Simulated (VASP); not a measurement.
The system is GdO.

```xyz
2
Lattice="2.8018 0.0000 0.0000 0.0000 2.8018 0.0000 0.0000 0.0000 2.8018" Properties=species:S:1:pos:R:3 pbc="T T T"
Gd    0.0000    0.0000    0.0000
O     1.4009    1.4009    1.4009
```

The cell comes from a database or a generator and needn't be the stable form of this composition.

Base run:

| Item | Value |
| --- | --- |
| Program | VASP 6.6.1 |
| Functional | PBEsol |
| Potentials or basis | VASP PAW PBE potentials, recommended, but 4f in the valence |
| Cutoff | 520 eV |
| k mesh | 7 × 7 × 7 |
| Occupations | gaussian, width 0.05 eV |
| Spin | collinear spin, random start |
| Starting moments | [-2.09, 0.0] μB |
| Hubbard terms | Gd f U = 5 eV |

Its results: pressure 41.4 GPa; net moment -7.24 μB per cell; site moments Gd -6.97; O +0.03 μB.

Question: The run is repeated on the same cell with these changes: spin from collinear spin, random start to collinear spin, zero start; hubbard terms from Gd f U = 5 eV to Gd f U = 8 eV. What comes out?

Answer: Pressure 42.0 GPa; net moment -7.22 μB per cell; site moments Gd -6.99; O +0.04 μB.

Several settings changed at once, so the effect can't be laid on one alone.

Caveats: the PAW data sets were made with another functional, which shifts forces and pressure a little.

Of two timed runs behind this (PBEsol+U single point; inputs of 2 atoms), the shorter took 18 s of wall time and the longer 61 s, on one MPI rank of Intel Xeon Platinum 8488C (Sapphire Rapids). Launch command: `mpirun -np 1 vasp_std > vasp.out`. The hosts were shared with other jobs, which can slow a run.

Refining the calculation:

There is a warning in the output of one of the VASP runs behind these results (GdO, PBEsol+U, 7×7×7 mesh):

```
Your highest band is occupied at some k-points! Unless you are
performing a calculation for an insulator or semiconductor, without
unoccupied bands, you have included TOO FEW BANDS!! Please increase
the parameter NBANDS in file INCAR to ensure that the highest band
is unoccupied at all k-points. It is always recommended to include
a few unoccupied bands to accelerate the convergence of
molecular-dynamics runs (even for insulators or semiconductors),
since the presence of unoccupied bands improves wavefunction
prediction and helps to suppress 'band-crossings'.
```

With 17 bands the highest one wasn't always empty. A run without an empty band can't tell whether further states should be occupied, and if they should, its results are off.

The run was repeated with this line in the INCAR, all else as before:

```
NBANDS = 24
```

The warning no longer appears.

|  | first run | second run |
| --- | --- | --- |
| pressure (GPa) | 41.36 | 41.18 |
| size of the cell's net moment (μB) | 7.24 | 7.22 |

Here the values hardly move, which could only be known by checking.

Both runs used VASP 6.6.1, the later one in a build with local bug fixes. The second took 31 s on one core of an Intel Xeon Platinum 8375C, on a shared host.
